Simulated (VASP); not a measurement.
Input of a VASP 6.6.1 run:

The input INCAR:

```
SYSTEM = BP
PREC     = Accurate       ! precision mode
ENCUT    = 520            ! plane-wave cutoff, eV
EDIFF    = 1E-8           ! SCF threshold, eV
ISMEAR   = 0              ! smearing method
SIGMA    = 0.01           ! smearing width, eV
LREAL    = .FALSE.        ! projectors in reciprocal space
LASPH    = .TRUE.         ! aspherical terms in the spheres
NELM     = 80             ! most SCF steps
ALGO     = Normal         ! electronic algorithm
ISIF     = 2              ! what is computed and relaxed
LWAVE    = .FALSE.        ! write WAVECAR
LCHARG   = .FALSE.        ! write CHGCAR
METAGGA  = R2SCAN         ! meta-GGA
LMIXTAU  = .TRUE.       
LCALCEPS = .TRUE.
```

KPOINTS

```
Automatic mesh
0
G
  8 8 8
  0 0 0
```

File POSCAR:

```
BP
1.0
    0.0000000000      2.2683156689      2.2683156689
    2.2683156689      0.0000000000      2.2683156689
    2.2683156689      2.2683156689      0.0000000000
B P
1 1
Direct
    0.0000000000      0.0000000000      0.0000000000
    0.2500000000      0.2500000000      0.2500000000
```

Potentials or basis: VASP PAW PBE potentials, release 64 (B, P).

Run with:

```bash
$ cat potpaw_PBE.64/B/POTCAR potpaw_PBE.64/P/POTCAR > POTCAR
$ mpirun -np 1 vasp_std > vasp.out
```

Predict the electronic dielectric tensor (diagonal).

8.63.

Predict the Born charges (mean of the diagonal).

B -0.44; P +0.44 e.

Estimate the band gap on the k mesh.

1.48 eV (least direct gap 3.64 eV).

Dipole moments of the cell (e·Å, modulo the quantum; the electronic one includes what the last applied field induces): ionic 5.671, 5.671, 5.671; electronic 0.001, 0.001, 0.011

 A k mesh can miss the band edges.

The VASP run behind this (2 atoms in its input) took 16 min (wall time) on one MPI rank of AMD EPYC 9R45 (Zen 5). The host was shared, so the time is rough.

A closer look at the VASP input:

There is a warning in the output of the VASP run above:

```
One or more components of EFIELD_PEAD are too large for comfort. In
all probability, you are too near to the onset of Zener tunneling.
Possible SOLUTIONS:
) Choose a smaller electric field.
) Use a less dense grid of k-points.
```

The finite field is too strong for this gap and k mesh. Near the onset of Zener tunnelling the polarised state is no longer stable, and the response needn't be linear. A weaker field also needs a tight EDIFF, as the signal shrinks with it.

So the calculation was run again with this line in the INCAR, all else as before:

```
EFIELD_PEAD = 0.002 0.002 0.002
```

The warning no longer appears.

|  | first run | second run |
| --- | --- | --- |
| electronic dielectric constant, mean of the diagonal | 8.63 | 8.54 |

With the change the dielectric constant falls by 0.09 (1.0 %). The weaker field's signal is nearer the noise of the electronic convergence, so the difference is a guide to the uncertainty rather than a correction.

Both runs used VASP 6.6.1, the later one in a build with local bug fixes that don't change this comparison. The second took 5.9 min on one core of an Intel Xeon 6975P-C, on a shared host.
